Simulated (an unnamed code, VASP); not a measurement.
**Cross-check of Al between VASP and the unnamed code**

One calculation is typed for both programs; each brings its own data sets. How far apart do they land? Of the first pair: The structure shown is the end of the unnamed-code relaxation below.

Program: the unnamed code. Level of theory: plane waves, with VASP 6.6.1 beside it; single point at LDA and zone-centre phonons at LDA. Results are calculated unless marked as measured.

### Step 1. Set-up

The cell holds 5 atoms: 5 Al. Its edges and angles: a = 2.766 Å, b = 2.766 Å, c = 42.460 Å, α = 90.0°, β = 90.0°, γ = 120.0°. Vacuum lies along c.

### Step 2. The unnamed code: relaxation, LDA

The unnamed code runs on its default PAW (the set named soft_2) files.

This run makes the geometry at which the two programs are then compared.

File input.yaml:

```yaml
crystal:
  lattice:
    - [2.7659423349, 2.795e-06, 0.0]
    - [-1.382973588, 2.3953749299, 0.0]
    - [0.0, 0.0, 42.460003127]
  atoms:
    - { symbol: Al, position: [0.0, 0.0, 0.1523886527] }
    - { symbol: Al, position: [0.3333333333, 0.6666666667, 0.2077724959] }
    - { symbol: Al, position: [0.6666666667, 0.3333333333, 0.262953113] }
    - { symbol: Al, position: [0.0, 0.0, 0.3181337301] }
    - { symbol: Al, position: [0.3333333333, 0.6666666667, 0.3735175733] }
  periodic: [true, true, false]
kpoints:
  mp_grid: { grid: [12, 12, 1] }
hamiltonian:
  xc: lda
scf:
  occupations: { method: methfessel_paxton, width: 0.15 }
output:
  forces: true
  stress: true
  eigenvalues: true
  write_density: true
  write_potential: true
  elf: true
  volumetric_format: npy
relax:
  adjacent_minimum: "off"
  f_tol: 0.001
  max_steps: 60
  cell: { stress_2d_tol: 0.002 }
```

The run is started by

```console
$ dft run input.yaml --threads 8 --pin off --max-ram 14336MiB --backend cpu --events-out ev --progress --plain --runs-dir out
```

Some long numbers in the logs are rounded to 6 decimals here.

The log of the run:

```text
Engine: dft, x86_64-unknown-linux-gnu
Pseudopotentials: kind: paw
Pseudopotential: Al, paw, valence charge 3, recommended cutoff 420 eV (normal), Al.paw
Functional definition: SPW92
  exchange = slater_x
  correlation = pw_c
Crystal: 5 atoms, lattice volume = 281.318 Å³
Basis set: ecut = 420 eV, 5493 PW (Γ)
Bands: 13, of which v1, the nominal top of the filled ones, is band 8 counted from 1 (7 counted from 0)
Symmetry: 12 space group operations
Space group: P-3m1 (ITA 164), of the structure as read, at distance tolerance 6.6e-5 Å
k-points: 19 of 144
Non-local potential: Al, projectors of the file, l = 0: 2, l = 1: 2, l = 2: 1
PAW form: soft (Blöchl's): semilocal exchange-correlation on the pseudo side does not see the compensation charge
PAW frozen core: Al, regenerated for the run's functional, and the local potential with it (the file was generated under x = pbe(κ = 0.804, μ = 0.219515), c = pbe(β = 0.066725))
PAW one-centre angular grid: Al, 110 points (default); XC on 64 Gauss nodes
Initial density: superposition of atomic densities (neutral atoms: chi_scale 0, normalization atom), corrected by the library's trained network
Initial wavefunctions: pseudopotential atomic-orbital guess
Functional: x = slater, c = lda
SCF iter   1: F=—  HF=-2563.620717 eV  |F-HF|=—  |Δ(HF+E_count)|=         —  Δρ=2.47e-3  dr2=2.36e-1  ethr=1.77e-3  ⟨swp⟩=11.8  Hψ=2657  notcnv=0
preconditioner: auto → LDOS  [metal: Δε(μ)=0.093 eV  Ē_g=7.025 eV  σ=0.150 eV  W_gap=0.49  n_scr=22 (ndim 8)  ℏωp=8.6 eV  f_vac=0.652  D(μ)=1.99/eV (n_scr^D=14)  β→1.0]
SCF iter   2: F=—  HF=-2563.607370 eV  |F-HF|=—  |Δ(HF+E_count)|=   1.33e-2  S|Δr|=    0.00e0  Δρ=8.57e-4  dr2=2.95e-2  ethr=1.57e-3  ⟨swp⟩=1.4  Hψ=421  notcnv=0  defer=7
SCF iter   3: F=—  HF=-2563.605646 eV  |F-HF|=—  |Δ(HF+E_count)|=   1.72e-3  S|Δr|=    0.00e0  Δρ=3.28e-4  dr2=3.50e-3  ethr=1.96e-4  ⟨swp⟩=2.5  Hψ=363  notcnv=0  defer=7
SCF iter   4: F=—  HF=-2563.605389 eV  |F-HF|=—  |Δ(HF+E_count)|=   2.56e-4  S|Δr|=    0.00e0  Δρ=6.78e-5  dr2=1.36e-4  ethr=2.33e-5  ⟨swp⟩=2.3  Hψ=365  notcnv=0  defer=7
SCF iter   5: F=—  HF=-2563.605402 eV  |F-HF|=—  |Δ(HF+E_count)|=   1.22e-5  S|Δr|=    0.00e0  Δρ=2.15e-5  dr2=4.12e-6  ethr=9.08e-7  ⟨swp⟩=2.8  Hψ=404  notcnv=0  defer=7
SCF iter   6: F=—  HF=-2563.605423 eV  |F-HF|=—  |Δ(HF+E_count)|=   2.15e-5  S|Δr|=    0.00e0  Δρ=4.49e-6  dr2=1.80e-7  ethr=2.75e-8  ⟨swp⟩=3.2  Hψ=513  notcnv=0  defer=7
iter 7 did not close the SCF: its close was put off until two iterations running show no level that it waits for move by more than its bar (scf_convergence_deferred on its scf_iter line)
SCF iter   7: F=-2563.605423 eV  HF=-2563.605423 eV  |F-HF|=1.70e-9  |Δ(HF+E_count)|=   9.84e-9  S|Δr|=    0.00e0  Δρ=9.99e-7  dr2=5.61e-9  ethr=6.67e-10  ⟨swp⟩=22.3  Hψ=2951  notcnv=0
iter 8 did not close the SCF: its close was put off until two iterations running show no level that it waits for move by more than its bar (scf_convergence_deferred on its scf_iter line)
SCF iter   8: F=-2563.605423 eV  HF=-2563.605423 eV  |F-HF|=4.37e-11  |Δ(HF+E_count)|=   4.34e-9  S|Δr|=    0.00e0  Δρ=9.62e-8  dr2=3.40e-11  ethr=3.74e-11  ⟨swp⟩=8.8  Hψ=1851  notcnv=0
[...]
SCF 1 converged in 9 iterations: F = -2563.605423 eV  dr2 = 2.80e-13
  greatest PAW one-centre occupation: 0.471 electrons in one spin orbital (limit 2), on the Al atom at site 4 (counted from 0), in its partial waves of l = 0
relax step   1: F+E_penalty+E_count = -2563.60542314 eV  Δ(F+E_penalty+E_count) = +0.000e0 eV  max|allowed force component| = 9.570e-4 eV/Å  Δτ_max = 0.0000 Å  P = +0.002 N/m  Ω = 281.318 Å³  fix = [c, alpha, beta]  reactions: c +0.000 N/m  (9 SCF iters, dr2 threshold 1.00e-7 eV, accepted)
Initial density: handed on by an earlier stage of this run
Initial wavefunctions: pseudopotential atomic-orbital guess (no wavefunctions were taken with the density)
[...]
SCF iter   1: F=—  HF=-2563.605403 eV  |F-HF|=—  |Δ(HF+E_count)|=         —  Δρ=4.45e-7  dr2=1.31e-9  ethr=4.91e-7  ⟨swp⟩=5.4  Hψ=3745  notcnv=0
eigensolver tolerance schedule: the retry pair's looser diagonalisation over-reported the residual by 56066.13 of it (diagonalisation noise at an unbounded share of the residual, at the tolerance the schedule requests for it); recorded, not acted on — ethr = c·dr2/N_el stays at c = 1.0e-1
preconditioner: auto → LDOS  [metal: Δε(μ)=0.063 eV  Ē_g=7.001 eV  σ=0.150 eV  W_gap=0.35  n_scr=22 (ndim 8)  ℏωp=8.6 eV  f_vac=0.653  D(μ)=1.87/eV (n_scr^D=14)  β→1.0]
SCF iter   2: F=—  HF=-2563.605423 eV  |F-HF|=—  |Δ(HF+E_count)|=   2.00e-5  S|Δr|=    0.00e0  Δρ=4.84e-7  dr2=2.40e-9  ethr=8.75e-12  ⟨swp⟩=6.4  Hψ=999  notcnv=0
SCF iter   3: F=—  HF=-2563.605423 eV  |F-HF|=—  |Δ(HF+E_count)|=  1.96e-10  S|Δr|=    0.00e0  Δρ=2.39e-7  dr2=2.65e-10  ethr=8.75e-12  ⟨swp⟩=1.9  Hψ=313  notcnv=0
SCF iter   4: F=—  HF=-2563.605423 eV  |F-HF|=—  |Δ(HF+E_count)|=    0.00e0  S|Δr|=    0.00e0  Δρ=1.74e-7  dr2=1.97e-10  ethr=1.77e-12  ⟨swp⟩=1.4  Hψ=287  notcnv=0
SCF iter   5: F=—  HF=-2563.605423 eV  |F-HF|=—  |Δ(HF+E_count)|=  5.46e-12  S|Δr|=    0.00e0  Δρ=1.31e-7  dr2=1.18e-10  ethr=1.31e-12  ⟨swp⟩=1.1  Hψ=269  notcnv=0
SCF iter   6: F=—  HF=-2563.605423 eV  |F-HF|=—  |Δ(HF+E_count)|=  1.36e-12  S|Δr|=    0.00e0  Δρ=9.71e-8  dr2=6.43e-11  ethr=7.86e-13 (applied; sched 1.00e-12)  ⟨swp⟩=1.3  Hψ=276  notcnv=0
SCF iter   7: F=—  HF=-2563.605423 eV  |F-HF|=—  |Δ(HF+E_count)|=  1.68e-11  S|Δr|=    0.00e0  Δρ=5.74e-8  dr2=2.07e-11  ethr=4.28e-13 (applied; sched 1.00e-12)  ⟨swp⟩=1.5  Hψ=295  notcnv=0
SCF iter   8: F=—  HF=-2563.605423 eV  |F-HF|=—  |Δ(HF+E_count)|=  4.55e-13  S|Δr|=    0.00e0  Δρ=1.57e-8  dr2=1.27e-12  ethr=1.38e-13 (applied; sched 1.00e-12)  ⟨swp⟩=2.2  Hψ=345  notcnv=0
SCF iter   9: F=—  HF=-2563.605423 eV  |F-HF|=—  |Δ(HF+E_count)|=  7.73e-12  S|Δr|=    0.00e0  Δρ=3.10e-8  dr2=5.94e-12  ethr=8.48e-15 (applied; sched 1.00e-12)  ⟨swp⟩=2.9  Hψ=466  notcnv=0  recentre
SCF iter  10: F=-2563.605423 eV  HF=-2563.605423 eV  |F-HF|=4.55e-12  |Δ(HF+E_count)|=  2.73e-12  S|Δr|=    0.00e0  Δρ=1.27e-9  dr2=8.62e-15  ethr=1.00e-12  ⟨swp⟩=7.9  Hψ=1523  notcnv=0
SCF 2 converged in 10 iterations: F = -2563.605423 eV  dr2 = 8.62e-15
relax step   2: F+E_penalty+E_count = -2563.60542314 eV  Δ(F+E_penalty+E_count) = +1.774e-11 eV  max|allowed force component| = 9.571e-4 eV/Å  Δτ_max = 0.0000 Å  P = +0.002 N/m  Ω = 281.318 Å³  fix = [c, alpha, beta]  reactions: c +0.000 N/m  stress off target by 1.75e-3 N/m on what of the cell is left free  SCF on the basis re-selected at this cell (its energy is not comparable with the rows above)  (10 SCF iters)
basis re-selected at this cell: Δ(F+E_penalty+E_count) = +1.774e-11 eV, ΔP = -0.000 N/m vs the last step (what re-selecting the basis moved, of the pressure what is left beyond the Pulay correction that the steps carried, after the strain that the cell walked since its last selection, with what the two solves' SCF thresholds leave and, on support functions, any second-order correction that the steps lacked; it is no  [...]
WARN: The output density's exchange-correlation potential varies sharply where the density is thin. Do not read a vacuum level from v_tot or v_xc, or from such a field of the output density. On a cell that repeats whose density bears no net charge and no dipole along the vacuum's axis use v_es (v_loc + v_h of the components); under efield.dipole_correction with no amplitude use v_es + v_field, which holds any externa [...]
SCF converged after 10 iterations
Stability not checked: this state was not tested for a lower state beside it, because cold or Methfessel-Paxton smearing, or corrected tetrahedra, fill the levels in a way that the test cannot read (fill_not_monotonic; see scf.lower_state_search)
Free energy (F): -2563.605423 eV
Harris-Foulkes:  -2563.605423 eV  (|F-HF|=4.55e-12)
Internal energy: -2563.603612 eV  (E = F + TS)
E sigma→0 (E₀):  -2563.604970 eV
Entropy (-TS):   -0.001812 eV (-0.362 meV/atom)
Fermi energy:    -4.145904 eV
--- Per-component energies (eV) ---
  E_band       = -128.817614
  E_kinetic    = 115.097492
  E_local      = -20600.450554  (includes V_loc(G=0)·N_el)
  E_nonlocal   = 55.767732
  E_hartree    = 10233.547063
  E_xc         = -196.431875
  E_vxc        = -146.083019  (∫ρ·V_xc dr)
  E_paw        = -2216.612635  (= ΣΔE_a)
  E_vpaw       = -20.243370  (= ΣTr[D̂ρ^β])
  E_aug_tail   = -0.000019  (compensation charges beyond the density's cutoff)
  E_ewald      = 10045.200602
  E_core_change = 0.278583  (= ΣΔE_core)
  E_smearing   = -0.001812  (= −TS)
  E_closure    = 0.000000  (closes the sum)
  Σ components = -2563.605423   (vs F -2563.605423, Δ=0.00e0)
--- Forces (eV/Å), atoms counted from 1 ---
  atom   1  Al     0.00000000    -0.00000000    -0.00012594
  atom   2  Al    -0.00000000    -0.00000000    -0.00095715
  atom   3  Al    -0.00000000    -0.00000000     0.00000000
  atom   4  Al     0.00000000     0.00000000     0.00095715
  atom   5  Al     0.00000000     0.00000000     0.00012594
  max |Σ_I F_I| component: 6.94e-18 eV/Å
--- 2D stress c σ (N/m, compression-positive) ---
        0.001753      -0.000000       0.000000
       -0.000000       0.001753       0.000000
        0.000000       0.000000       0.000000
  P = ½ c Tr σ = 0.0018 N/m
--- Band table (eV; the first three rows and the last of 19) ---
  k-point 0: bands = [... 4 lower, -10.3197, -8.1769, -5.8092, -3.4356, -1.4580 (-1.4581°), -0.3510 (-0.3623°), 0.2309, 0.6860, ... 1 higher]
  k-point 1: bands = [... 4 lower, -10.1447, -8.0101, -5.6428, -3.2713, -1.2912 (-1.2913°), -0.1767 (-0.1876°), 0.4065, 0.8622, ... 1 higher]
  k-point 2: bands = [... 4 lower, -9.6223, -7.5103, -5.1478, -2.7901, -0.8151 (-0.8151°), 0.3266 (0.3180°), 0.9035 (0.7251°?), 1.3440, ... 1 higher]
  k-point 18: bands = [... 4 lower, -6.5124, -6.5124, -5.7493, -5.7493, -5.2512, -4.5476, -3.3360, -3.3360, ... 1 higher]
  ° read free of the cell's end (the report's vacuum.weakly_bound_levels)
  °? not known for the slab's own: over its row's bound_up_to_ev there, or no deeper under its free states than its continued_xc_part_ev in size
--- Relaxed structure (1 steps of the walk, 1 accepted, 1 SCFs on fresh bases) ---
  F+E_penalty+E_count = -2563.60542314 eV   max|allowed force component| = 9.571e-4 eV/Å   (the final SCF, on the basis selected at the relaxed cell)
  cell:  # Å, volume = 281.3176 Å³
    - [2.765942, 2.795005194085174e-6, 0.0]
    - [-1.382974, 2.395375, 0.0]
    - [0.0, 0.0, 42.460003127]
  atoms:
    - { symbol: Al, position: [-1.8503717064699774e-18, -4.699944137567982e-17, 0.1523886527] }
    - { symbol: Al, position: [0.333333, 0.666667, 0.2077724959] }
    - { symbol: Al, position: [0.666667, 0.333333, 0.262953113] }
    - { symbol: Al, position: [-1.8503717064699774e-18, -4.699944137567982e-17, 0.3181337301] }
    - { symbol: Al, position: [0.333333, 0.666667, 0.3735175733] }
```

It took 2 s on 8 threads of Intel Xeon Platinum 8488C (Sapphire Rapids), shared host; peak memory 0.72 GiB.

[end of part 1 of 3]

[Lines on the potential files, build, host, timing and source positions are cut from VASP's logs without a mark.]

[Logs are printed without paths, hosts, clocks, repeated set-up lines and the standing remarks that a program may print on its own settings, such as how far it seeks lower states.]

[Hosts, paths, dates, database ids (printed as entryN), source tags and the programs' standing remarks are cut or masked in the printed files.]
